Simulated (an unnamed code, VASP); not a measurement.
# GaP in two plane-wave programs, part 2 of 2

Aim: how closely do two programs agree when they are given the same cell, functional and k mesh? The cell is taken from a series of runs on this material, whose earlier steps may have relaxed, scaled, displaced or heated it; both programs get it as it stands.

VASP 6.6.1 and the unnamed code.

So far: Starting point; VASP: dielectric response, PBE.

## Step 3: unnamed code: dielectric response, PBE

Level of this step: the unnamed code beside VASP: Kohn-Sham DFT, plane waves, PBE (unnamed code).

The unnamed code runs on its default PAW (the set named soft_2) files.

The same cell, functional and mesh now go to the unnamed code, which takes its cutoff from its data sets.

Contents of input.yaml:

```yaml
crystal:
  lattice:
    - [0.0, 2.72525, 2.72525]
    - [2.72525, 0.0, 2.72525]
    - [2.72525, 2.72525, 0.0]
  atoms:
    - { symbol: Ga, position: [0.0, 0.0, 0.0] }
    - { symbol: P, position: [0.25, 0.25, 0.25] }
kpoints:
  mp_grid: { grid: [6, 6, 6] }
hamiltonian:
  xc: pbe
scf:
  occupations: { method: fixed }
dielectric: {}
```

Started as:

```sh
> dft run input.yaml --threads 3 --pin off --max-ram 92160MiB --backend cuda --devices 1 --max-vram 13GiB --events-out ev --progress --plain --runs-dir out
```

Numbers of over 12 decimals in the logs are rounded to 6 here.

Log:

```text
GPUs: using 1 of 1 available (devices: 1).
Engine: dft, x86_64-unknown-linux-gnu
Pseudopotentials: kind: paw
Pseudopotential: Ga, paw, valence charge 13, recommended cutoff 420 eV (normal), Ga.paw
Pseudopotential: P, paw, valence charge 5, recommended cutoff 420 eV (normal), P.paw
Functional definition: PBE
  parameter kappa = 0.804
  parameter beta = 0.066725
  exchange = pbe_x(kappa = kappa, mu = beta*pi^2/3)
  correlation = pbe_c(beta = beta)
device memory: the entry about to start is reckoned to put 0.9 GiB on a device that reports 50.2 GiB free (of which the cap on the GPU budget leaves the run 13.0 GiB)
GPU FFT provider: cuFFT
GPU libraries: cuBLAS 13.8.2, cuFFT 12.4.0, cuSOLVER 12.3.4
Crystal: 2 atoms, lattice volume = 40.481 Å³
Basis set: ecut = 420 eV, 749 PW (Γ), exchange–correlation on 54×54×54 points (8 copies of the dense FFT grid, shifted against one another)
Bands: 13, of which v1, the nominal top of the filled ones, is band 9 counted from 1 (8 counted from 0)
Symmetry: 24 space group operations
k-points: 46 of 216 (irreducible under 4 space group operations, time reversal used)
Non-local potential: Ga, projectors of the file, l = 0: 2, l = 1: 2, l = 2: 3, l = 3: 1
Non-local potential: P, projectors of the file, l = 0: 2, l = 1: 2, l = 2: 2
PAW form: soft (Blöchl's): semilocal exchange-correlation on the pseudo side does not see the compensation charge
PAW one-centre angular grid: Ga, 590 points (default); XC on 64 Gauss nodes
PAW one-centre angular grid: P, 110 points (default); XC on 64 Gauss nodes
Initial density: superposition of atomic densities (neutral atoms: chi_scale 0, normalization atom), corrected by the library's trained network
Initial wavefunctions: pseudopotential atomic-orbital guess
GPU buffer pool allocated for 19683 grid points (all kernels)
GPU transforms: local potential and band sums: pruned to the plane-wave sphere, on 25×25×25
Functional: x = pbe(κ = 0.804, μ = 0.219515), c = pbe(β = 0.066725)
SCF iter   1: F=—  HF=-4539.535056 eV  |F-HF|=—  |Δ(HF+E_count)|=         —  Δρ=1.42e-3  dr2=8.82e-4  ethr=1.77e-3  ⟨swp⟩=4.9  Hψ=3202  notcnv=0  defer=82
preconditioner: auto → none  [insulator: Δε(μ)=1.644 eV  Ē_g=15.511 eV  n_scr=14 (ndim 8)  ℏωp=24.8 eV  f_vac=0.011  ε∞_Penn≈3.5]
SCF iter   2: F=—  HF=-4539.534317 eV  |F-HF|=—  |Δ(HF+E_count)|=   7.39e-4  Δρ=1.23e-3  dr2=4.04e-4  ethr=4.90e-6  ⟨swp⟩=2.8  Hψ=1548  notcnv=0  defer=91
SCF iter   3: F=—  HF=-4539.534124 eV  |F-HF|=—  |Δ(HF+E_count)|=   1.93e-4  Δρ=4.62e-4  dr2=6.03e-5  ethr=2.24e-6  ⟨swp⟩=2.0  Hψ=1114  notcnv=0  defer=84
SCF iter   4: F=—  HF=-4539.534167 eV  |F-HF|=—  |Δ(HF+E_count)|=   4.30e-5  Δρ=1.70e-4  dr2=6.35e-6  ethr=3.35e-7  ⟨swp⟩=2.0  Hψ=1103  notcnv=0  defer=80
SCF iter   5: F=—  HF=-4539.534164 eV  |F-HF|=—  |Δ(HF+E_count)|=   3.14e-6  Δρ=3.95e-5  dr2=7.34e-7  ethr=3.53e-8  ⟨swp⟩=2.0  Hψ=1000  notcnv=0  defer=73
SCF iter   6: F=—  HF=-4539.534185 eV  |F-HF|=—  |Δ(HF+E_count)|=   2.06e-5  Δρ=2.63e-5  dr2=1.41e-7  ethr=4.08e-9  ⟨swp⟩=2.0  Hψ=782  notcnv=0  defer=73
SCF iter   7: F=—  HF=-4539.534185 eV  |F-HF|=—  |Δ(HF+E_count)|=   1.32e-8  Δρ=5.40e-6  dr2=5.21e-9  ethr=7.84e-10  ⟨swp⟩=2.0  Hψ=966  notcnv=0  defer=73
SCF iter   8: F=—  HF=-4539.534185 eV  |F-HF|=—  |Δ(HF+E_count)|=   2.16e-9  Δρ=1.20e-6  dr2=2.69e-10  ethr=2.89e-11  ⟨swp⟩=2.0  Hψ=1003  notcnv=0  defer=73
SCF iter   9: F=-4539.534185 eV  HF=-4539.534185 eV  |F-HF|=2.46e-11  |Δ(HF+E_count)|=  1.08e-10  Δρ=3.41e-7  dr2=2.15e-11  ethr=1.00e-12  ⟨swp⟩=5.9  Hψ=2602  notcnv=0
SCF 1 converged in 9 iterations: F = -4539.534185 eV  dr2 = 2.15e-11
  greatest PAW one-centre occupation: 0.994 electrons in one spin orbital (limit 2), on the Ga atom at site 0 (counted from 0), in its partial waves of l = 2
the response reads at least the filled bands of the reference SCF and the lowest empty band at each k-point, and that SCF's band table does not vouch for those bands. The notice of the band table in this run's record says why
device memory: the entry about to start is reckoned to put 0.3 GiB on a device that reports 46.3 GiB free (of which the cap on the GPU budget leaves the run 13.0 GiB)
NSCF: frozen V_eff on 1 k-points
device memory: the entry about to start is reckoned to put 0.3 GiB on a device that reports 46.2 GiB free (of which the cap on the GPU budget leaves the run 13.0 GiB)
NSCF: frozen V_eff on 1 k-points
device memory: the entry about to start is reckoned to put 0.1 GiB on a device that reports 46.2 GiB free (of which the cap on the GPU budget leaves the run 13.0 GiB)
device memory: the entry about to start is reckoned to put 0.7 GiB on a device that reports 46.2 GiB free (of which the cap on the GPU budget leaves the run 13.0 GiB)
DFPT response loops at Γ: preconditioner auto → none (the input reference at scf.mixing.eps_inf says where Resta's filter doesn't serve); β = 0.50; Broyden in place of MSR1
── the response to a field inside a basis, on 8×8×8 k-points: an SCF that follows is theirs, and a resumed run solves both again ──
device memory: the entry about to start is reckoned to put 0.2 GiB on a device that reports 46.6 GiB free (of which the cap on the GPU budget leaves the run 13.0 GiB)
GPU FFT provider: cuFFT
GPU libraries: cuBLAS 13.8.2, cuFFT 12.4.0, cuSOLVER 12.3.4
Bands: 10, of which v1, the nominal top of the filled ones, is band 9 counted from 1 (8 counted from 0)
k-points: 60
Initial density: handed on by an earlier stage of this run
Initial wavefunctions: pseudopotential atomic-orbital guess (no wavefunctions were taken with the density)
GPU buffer pool allocated for 19683 grid points (all kernels)
GPU transforms: band sums: pruned to the plane-wave sphere, on 25×25×25
Eigensolver: Dense (60 Hₖ)
SCF iter   1: F=—  HF=-4539.549073 eV  |F-HF|=—  |Δ(HF+E_count)|=         —  Δρ=4.10e-4  dr2=1.08e-4  ethr=1.00e-1
preconditioner: auto → none  [insulator: Δε(μ)=1.741 eV  Ē_g=13.172 eV  n_scr=14 (ndim 8)  ℏωp=24.8 eV  f_vac=0.008  ε∞_Penn≈4.5]
SCF iter   2: F=—  HF=-4539.549044 eV  |F-HF|=—  |Δ(HF+E_count)|=   2.90e-5  Δρ=1.57e-4  dr2=6.89e-6  ethr=5.98e-7
SCF iter   3: F=—  HF=-4539.549045 eV  |F-HF|=—  |Δ(HF+E_count)|=   1.07e-6  Δρ=7.01e-5  dr2=1.42e-6  ethr=3.83e-8
SCF iter   4: F=—  HF=-4539.549046 eV  |F-HF|=—  |Δ(HF+E_count)|=   4.53e-7  Δρ=1.98e-5  dr2=1.21e-7  ethr=7.87e-9
SCF iter   5: F=-4539.549046 eV  HF=-4539.549046 eV  |F-HF|=4.04e-9  |Δ(HF+E_count)|=   1.03e-7  Δρ=3.73e-6  dr2=3.02e-9  ethr=6.70e-10
SCF 1 converged in 5 iterations: F = -4539.549046 eV  dr2 = 3.02e-9
device memory: the entry about to start is reckoned to put 0.1 GiB on a device that reports 46.1 GiB free (of which the cap on the GPU budget leaves the run 13.0 GiB)
device memory: the entry about to start is reckoned to put 0.4 GiB on a device that reports 46.2 GiB free (of which the cap on the GPU budget leaves the run 12.9 GiB)
DFPT response loops at Γ: mixed as the last ones told, above
SCF converged after 9 iterations
Free energy (F): -4539.534185 eV
Harris-Foulkes:  -4539.534185 eV  (|F-HF|=2.46e-11)
Internal energy: -4539.534185 eV  (E = F + TS)
E sigma→0 (E₀):  -4539.534185 eV
Fermi energy:    7.092284 eV
--- Per-component energies (eV) ---
  E_band       = -58.173703
  E_kinetic    = 186.372962
  E_local      = -2200.545142  (includes V_loc(G=0)·N_el)
  E_nonlocal   = 458.868138
  E_hartree    = 1017.618873
  E_xc         = -130.788903
  E_vxc        = -119.043715  (∫ρ·V_xc dr)
  E_paw        = -2558.415064  (= ΣΔE_a)
  E_vpaw       = -419.063318  (= ΣTr[D̂ρ^β])
  E_aug_tail   = -0.000104  (compensation charges beyond the density's cutoff)
  E_ewald      = -1312.644944
  E_smearing   = -0.000000  (= −TS)
  E_closure    = -0.000000  (closes the sum)
  Σ components = -4539.534185   (vs F -4539.534185, Δ=0.00e0)
--- Band table (eV; the first three rows and the last of 46) ---
  k-point 0: bands = [... 5 lower, -5.4012, 7.0923, 7.0923, 7.0923, 8.9192, 10.9731, 10.9731, 10.9731]
  k-point 1: bands = [... 5 lower, -5.0450, 4.7047, 6.7210, 6.7210, 9.5048, 11.5214, 11.5214, 12.1169]
  k-point 2: bands = [... 5 lower, -4.0976, 1.8834, 6.1848, 6.1848, 8.9897, 11.8980, 11.8980, 14.6885]
  k-point 45: bands = [... 5 lower, -2.6694, 0.6945, 3.4030, 4.6180, 10.9990, 11.6441, 13.4326, 14.9112]
--- Dielectric response (ions clamped): 3 representative field directions + reference, inside a basis on a mesh of 512 k-points (Σ response iterations 15) ---
  ε∞ (high-frequency dielectric tensor):
       10.372744    -0.000000    -0.000000
       -0.000000    10.372744     0.000000
       -0.000000     0.000000    10.372744
  Born effective charges Z* (e; rows j = field, columns β = displacement):
    site 0:
         2.14767    0.00000   -0.00000
         0.00000    2.14767    0.00000
        -0.00000    0.00000    2.14767
    site 1:
        -2.14767   -0.00000    0.00000
        -0.00000   -2.14767   -0.00000
         0.00000   -0.00000   -2.14767
  Z* charge neutrality: 3.124e-4 e pre-enforcement
  solved inside a basis spanned on kpoints, on 8×8×8 k-points transformed towards the longest dipole: ε∞ is read to err by 2.9e-2, Z* by 1.4e-2 e (field_mesh: kpoints solves on kpoints); Z* is corrected for what the basis lacks
```

It took 14 s on 1 × NVIDIA H100 80GB HBM3 (shared by up to 6 runs) with 3 threads of AMD EPYC 7R13 (Zen 3), shared host; peak memory 1.1 GiB.

In the SCF lines HF is the Harris–Foulkes energy and dr2 the Hartree energy of the density residual, in eV; the loop may stop once dr2 is under the threshold and the program's other checks hold. Hψ counts applications of the Hamiltonian.

## Step 4: Differences

Known differences besides the potentials themselves: fixed occupations in the unnamed code, narrow Gaussian smearing in VASP; VASP's response is taken on the typed mesh, the unnamed code refines its own for the field response alone; the cutoff is 420 eV in the unnamed code and 400 eV in VASP. Total energies have different zeros and are not compared.

Both answers:

```
                                     quantity  unnamed  VASP  difference
                                        ε∞ xx   10.37  12.89    -19.53 %
                                        ε∞ yy   10.37  12.89    -19.53 %
                                        ε∞ zz   10.37  12.89    -19.53 %
Born charge of Ga1 (mean of the diagonal) (e)    2.15   2.36       -0.21
 Born charge of P2 (mean of the diagonal) (e)   -2.15  -2.36       +0.21
```

## Step 5: unnamed code: dielectric response, r2SCAN

The response to a field tests empty states and converges slowly with the mesh.

The cell is taken from a series of runs on this material, whose earlier steps may have relaxed, scaled, displaced or heated it; both programs get it as it stands.

input.yaml: that of step 3 with these lines changed.

```diff
@@ -11,3 +11,3 @@
 hamiltonian:
-  xc: pbe
+  xc: r2scan
 scf:
```

Log:

```text
GPUs: using 1 of 1 available (devices: 1).
[...]
GPU FFT provider: cuFFT
GPU libraries: cuBLAS 13.8.2, cuFFT 12.4.0, cuSOLVER 12.3.4
Crystal: 2 atoms, lattice volume = 40.481 Å³
Basis set: ecut = 500 eV, 965 PW (Γ), exchange–correlation on 120×120×120 points (64 copies of the dense FFT grid, shifted against one another)
Bands: 13, of which v1, the nominal top of the filled ones, is band 9 counted from 1 (8 counted from 0)
[...]
site 0:
         2.14930    0.00000   -0.00000
         0.00000    2.14930    0.00000
        -0.00000    0.00000    2.14930
    site 1:
        -2.14930   -0.00000    0.00000
        -0.00000   -2.14930   -0.00000
         0.00000   -0.00000   -2.14930
  Z* charge neutrality: 5.270e-3 e pre-enforcement
  solved inside a basis spanned on kpoints, on 6×6×6 k-points, its susceptibility summed on 10×10×10: ε∞ is read to err by 3.6e-2, Z* by 2.2e-2 e (field_mesh: kpoints solves on kpoints); Z* is corrected for what the basis lacks
[key lines of the parts left out:]
SCF converged after 9 iterations
Free energy (F): -4550.470803 eV
Fermi energy:    6.904847 eV
```

Run time: 26 s. Hardware: 1 × NVIDIA H100 80GB HBM3 (shared by up to 6 runs) with 3 threads of AMD EPYC 7R13 (Zen 3), shared host; peak memory 1.6 GiB.

## Step 6: VASP: dielectric response, r2SCAN

The same cell, functional and mesh now go to VASP, with its own data sets.

Contents of INCAR:

```
SYSTEM = GaP
PREC = Accurate
ENCUT = 440
EDIFF = 1E-08
NELM = 120
ISMEAR = 0
SIGMA = 0.01
LREAL = .FALSE.
ALGO = Normal
METAGGA = R2SCAN
LASPH = .TRUE.
NBANDS = 15
LORBIT = 11
LWAVE = .FALSE.
LCHARG = .FALSE.
ISIF = 2
LCALCEPS = .TRUE.
LPEAD = .TRUE.
GGA_COMPAT = .FALSE.
EFERMI = MIDGAP
LMIXTAU = .TRUE.
KPAR = 2
```

Contents of POSCAR:

```
GaP
1.0
    0.0000000000      2.7252500000      2.7252500000
    2.7252500000      0.0000000000      2.7252500000
    2.7252500000      2.7252500000      0.0000000000
Ga P
1 1
Direct
    0.0000000000      0.0000000000      0.0000000000
    0.2500000000      0.2500000000      0.2500000000
```

Contents of KPOINTS:

```
Automatic mesh
0
Gamma
6 6 6
0 0 0
```

Potentials, in the order of the species: Ga_d and P (PBE family, release 64).

Started as:

```sh
> mpirun -np 2 vasp_std
```

Log:

```text
[banner, memory and clock lines left out]
running    2 mpi-ranks, on    1 nodes
[...]
|                                                                             |
|               ----> ADVICE to this user running VASP <----                  |
|                                                                             |
|     You enforced a specific xc type in the INCAR file but a different       |
|     [... a line on the potential file left out ...]
|     I HOPE YOU KNOW WHAT YOU ARE DOING!                                     |
|                                                                             |

 LDA part: xc-table for (None), standard interpolation
 POSCAR, INCAR and KPOINTS ok, starting setup
[...]
entering main loop
       N       E                     dE             d eps       ncg     rms          rms(c)
DAV:   1     0.620102178865E+02    0.62010E+02   -0.85270E+03   496   0.163E+03
DAV:   2    -0.178956777542E+02   -0.79906E+02   -0.75784E+02   522   0.304E+02
[...]
p_tot=(  0.682E+01  0.682E+01  0.684E+01 )
dp_tot=(  0.297E-04  0.297E-04  0.180E-01 )  diag[e(oo)]=(    ---      ---    9.03741 )
DMP:  12    -0.214495641702E+02   -0.61796E-07   -0.48396E-07  1020   0.684E-07   0.101E-06
 p_tot=(  0.682E+01  0.682E+01  0.684E+01 )
dp_tot=(  0.295E-04  0.296E-04  0.180E-01 )  diag[e(oo)]=(    ---      ---    9.03711 )
DMP:  13    -0.214495642070E+02   -0.36835E-07   -0.27120E-07  1020   0.358E-07   0.616E-07
 p_tot=(  0.682E+01  0.682E+01  0.684E+01 )
dp_tot=(  0.295E-04  0.295E-04  0.180E-01 )  diag[e(oo)]=(    ---      ---    9.03060 )
DMP:  14    -0.214495642279E+02   -0.20896E-07   -0.14838E-07  1020   0.191E-07   0.347E-07
 p_tot=(  0.682E+01  0.682E+01  0.684E+01 )
dp_tot=(  0.294E-04  0.294E-04  0.180E-01 )  diag[e(oo)]=(    ---      ---    9.02444 )
DMP:  15    -0.214495642392E+02   -0.11269E-07   -0.82717E-08  1020   0.105E-07   0.197E-07
 p_tot=(  0.682E+01  0.682E+01  0.684E+01 )
dp_tot=(  0.294E-04  0.294E-04  0.179E-01 )  diag[e(oo)]=(    ---      ---    9.02031 )
DMP:  16    -0.214495642455E+02   -0.63396E-08   -0.45111E-08  1020   0.545E-08   0.112E-07
 final diagonalization full
 p_tot=(  0.682E+01  0.682E+01  0.684E+01 )
dp_tot=(  0.294E-04  0.294E-04  0.179E-01 )  diag[e(oo)]=(    ---      ---    9.01765 )
   1 F= -.21449564E+02 E0= -.21449564E+02  d E =0.000000E+00
```

From OUTCAR (step 6):

```text
 MACROSCOPIC STATIC DIELECTRIC TENSOR (including local field effects)
 ------------------------------------------------------
           9.017614     0.000000    -0.000000
           0.000000     9.017614     0.000000
          -0.000000    -0.000000     9.017614
 ------------------------------------------------------

  Total       -0.0245287     -0.0245287     -0.0245287      0.0000000      0.0000000     -0.0000000
  in kB       -0.9708136     -0.9708136     -0.9708136      0.0000000      0.0000000     -0.0000000
  external PRESSURE =      -0.9708136 kB  Pullay stress =       0.0000000 kB

 POSITION                                       TOTAL-FORCE (eV/Angst)
 -----------------------------------------------------------------------------------
      0.00000      0.00000      0.00000        -0.000000      0.000000     -0.000000
      1.36262      1.36262      1.36262         0.000000     -0.000000      0.000000
 -----------------------------------------------------------------------------------
    total drift:                               -0.000003     -0.000003     -0.000003

[... 1 part as in an earlier step ...]

[... 1 further part left out ...]
```

## Step 7: Side by side

What differs besides the data sets and the points named for the pairs above, as far as they apply: VASP keeps PBE cores, the unnamed code makes them for the functional; the cutoff is 500 eV in the unnamed code and 440 eV in VASP; VASP takes ε∞ from a finite field, the unnamed code from linear response. Total energies have different zeros and are not compared.

The two programs side by side:

```
                                     quantity  unnamed  VASP  difference
                                        ε∞ xx    9.36   9.02     +3.82 %
                                        ε∞ yy    9.36   9.02     +3.82 %
                                        ε∞ zz    9.36   9.02     +3.82 %
Born charge of Ga1 (mean of the diagonal) (e)    2.15   2.16       -0.01
 Born charge of P2 (mean of the diagonal) (e)   -2.15  -2.16       +0.01
```

## Step 8: Summary of results

```yaml
difference_in_eps_infinity_xx_dielectric_response_pbe: -20 %
difference_in_eps_infinity_xx_dielectric_response_r2scan: 3.8 %
```

**Reading.** The difference in ε∞ xx is -20 % (dielectric response, PBE), beyond the 5 % picked in this series as the mark of a large difference. What causes the difference of the dielectric response, PBE pair stays open here. Such differences can come from data sets, numerical settings and the points named under the comparisons, not from the functional's error against experiment.

## Rerun: too coarse a k mesh for the dielectric tensor

The run discussed here is from an earlier part, so its input isn't shown above.

The dielectric tensor of VASP's dielectric run of GaP at PBE comes from a 6×6×6 mesh. It converges far more slowly with the k mesh than the energy does, because the transitions with the least energy weigh most and often lie in a small part of the zone. VASP doesn't warn of that, so only denser meshes can show it.

The rerun has a denser mesh.

KPOINTS:

```
Automatic mesh
0
Gamma
18 18 18
0 0 0
```

VASP rounds the bands to 16 for these ranks. The runs side by side:

| run | k mesh | ε∞ xx | Born charge xx of the first Ga (e) | Born charge xx of the first P (e) |
| --- | --- | --- | --- | --- |
| first run | 6×6×6 | 12.889 | 2.361 | -2.361 |
| the same again | 6×6×6 | 12.889 | 2.361 | -2.361 |
| test | 9×9×9 | 10.839 | 2.195 | -2.195 |
| test | 12×12×12 | 10.463 | 2.172 | -2.172 |
| rerun | 18×18×18 | 10.368 | 2.167 | -2.167 |

The last step of the series changes these results by at most 0.096 in ε∞ and 0.005 e, which is about how well the rerun is converged in this setting. The first run was on 2 MPI ranks of Intel Xeon Platinum 8259CL at 2.50GHz (Skylake/Cascade Lake), shared host. The new runs used another build of VASP 6.6.1, on 16 MPI ranks of AMD EPYC (Zen 3) in a virtual machine, shared host.

ε∞ xx goes from 12.889 to 10.368 (-19.6 %), the Born charge xx of the first Ga goes from 2.361 to 2.167 e (-8.2 %) and the Born charge xx of the first P goes from -2.361 to -2.167 e (-8.2 %). The new values replace the first ones. The other numbers above are still those of the first settings.

Beside the unnamed code, whose run is unchanged and keeps its own mesh (differences are the unnamed code less VASP):

| quantity | unnamed code | VASP, first | VASP, rerun | difference, first | difference, rerun |
| --- | --- | --- | --- | --- | --- |
| ε∞ xx | 10.373 | 12.889 | 10.368 | -2.517 | +0.005 |
| mean Born charge of the first Ga (e) | 2.148 | 2.361 | 2.167 | -0.213 | -0.020 |
| mean Born charge of the first P (e) | -2.148 | -2.361 | -2.167 | +0.213 | +0.020 |

The rerun lies closer to the unnamed code in every row, so VASP's set-up was at least part of the first difference there.

[Lines on the potential files, build, host, timing and source positions are cut from VASP's logs without a mark.]

[Logs are printed without paths, hosts, clocks, repeated set-up lines and the standing remarks that a program may print on its own settings, such as how far it seeks lower states.]

[Hosts, paths, dates, database ids (printed as entryN), source tags and the programs' standing remarks are cut or masked in the printed files.]

[VASP runs that did not converge can be left out without a line of their own.]
